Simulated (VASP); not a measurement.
Si2BiTe2:

```
Si Bi Te
1.0
    -3.20209    3.20209    3.12463
     3.20209   -3.20209    3.12463
     3.20209    3.20209   -3.12463
Si Bi Te
2 1 2
Direct
  0.17448 0.17448 0.00000
  0.82552 0.82552 0.00000
  0.50000 0.50000 0.00000
  0.50000 0.00000 0.50000
  0.00000 0.50000 0.50000
```

| Quantity | Value |
| --- | --- |
| Program | VASP 6.6.1 |
| Task | relaxation of cell and atoms |
| Functional | PBE |
| Potentials or basis | VASP PAW PBE potentials, release 64 (Si, Bi_d, Te) |
| Cutoff | 600 eV |
| k mesh | 4 × 4 × 4 |
| Occupations | gaussian, width 0.1 eV |
| Spin | no spin polarisation |

At the start: pressure 26.2 GPa; volume 25.63 Å³/atom.

Problem. How do energy, volume and symmetry change on relaxing?

Solution. Over 29 steps the energy falls by 1513.0 meV/atom and the volume is 30.72 Å³/atom (+19.8 %); space group I4/mmm (No. 139, to 0.05 Å).

The path:
```tsv
step	energy change (eV)	largest force (eV/Å)	pressure (GPa)	volume (Å³)
1	0.0000	11.7486	26.15	128.15
2	-0.3599	26.9540	5.97	209.35
3	-2.6026	19.9634	3.65	195.37
4	-4.0451	2.2949	-7.64	268.59
5	-5.8278	0.1720	-4.64	232.95
6	-5.8511	0.4886	-4.49	230.68
7	-5.8645	1.3208	-4.13	225.95
8	-5.8660	1.1723	-4.19	226.68
9	-6.3705	1.3199	-3.04	208.74
10	-6.7808	1.6116	-0.48	186.58
11	-6.8032	1.7480	1.01	178.35
12	-6.8051	1.7221	0.70	179.90
13	-6.9047	0.4489	0.04	178.77
14	-6.9123	0.0429	-0.15	178.32
15	-6.9590	0.0573	-0.44	177.50
16	-7.1311	0.0733	-1.36	174.81
17	-7.4123	0.4787	-2.62	168.30
18	-7.4227	0.5091	-2.63	166.46
19	-7.4221	0.5014	-2.63	167.28
20	-7.4463	0.4465	-2.46	165.50
21	-7.4741	0.2898	-1.90	161.40
22	-7.5004	0.2422	-1.66	160.26
23	-7.5527	0.0973	-0.82	156.85
24	-7.5300	0.0896	1.25	150.08
25	-7.5641	0.0439	-0.22	154.56
26	-7.5643	0.0399	-0.12	154.25
27	-7.5642	0.0381	-0.08	154.11
28	-7.5645	0.0387	-0.08	153.98
29	-7.5649	0.0399	0.02	153.58
```

Final structure:
```
CELL_PARAMETERS angstrom
-3.01658 3.01658 4.21939
3.01658 -3.01658 4.21939
3.01658 3.01658 -4.21939
ATOMIC_POSITIONS crystal
Si 0.13471 0.13471 0.00000
Si 0.86529 0.86529 0.00000
Bi 0.50000 0.50000 0.00000
Te 0.50000 0.00000 0.50000
Te 0.00000 0.50000 0.50000
```

Caveat: the volume moved by over 15 % at a fixed basis, so the end points are rough.

The PBE cell relaxation behind this (5 atoms in its input) took 8.7 min on one MPI rank of Intel Xeon 6975P-C (Granite Rapids). Launch command: `mpirun -np 1 vasp_std > vasp.out`. The host was shared with other jobs.

Checking the settings:

The output of the VASP run above holds a warning:

```
Your highest band is occupied at some k-points! Unless you are
performing a calculation for an insulator or semiconductor, without
unoccupied bands, you have included TOO FEW BANDS!! Please increase
the parameter NBANDS in file INCAR to ensure that the highest band
is unoccupied at all k-points. It is always recommended to include
a few unoccupied bands to accelerate the convergence of
molecular-dynamics runs (even for insulators or semiconductors),
since the presence of unoccupied bands improves wavefunction
prediction and helps to suppress 'band-crossings'.
```

With 21 bands the highest one wasn't always empty. A run without an empty band can't tell whether further states should be occupied, and if they should, its results are off.

The run was repeated with this line in the INCAR, and nothing else changed:

```
NBANDS = 30
```

The warning no longer appears.

|  | first run | second run |
| --- | --- | --- |
| relaxed volume per atom (Å³) | 30.72 | 30.74 |

Here the values hardly move, which could only be known by checking.

Both runs used VASP 6.6.1, the later one in a build with local bug fixes. The second took 14 min on one core of an Intel Xeon 6975P-C, on a shared host.
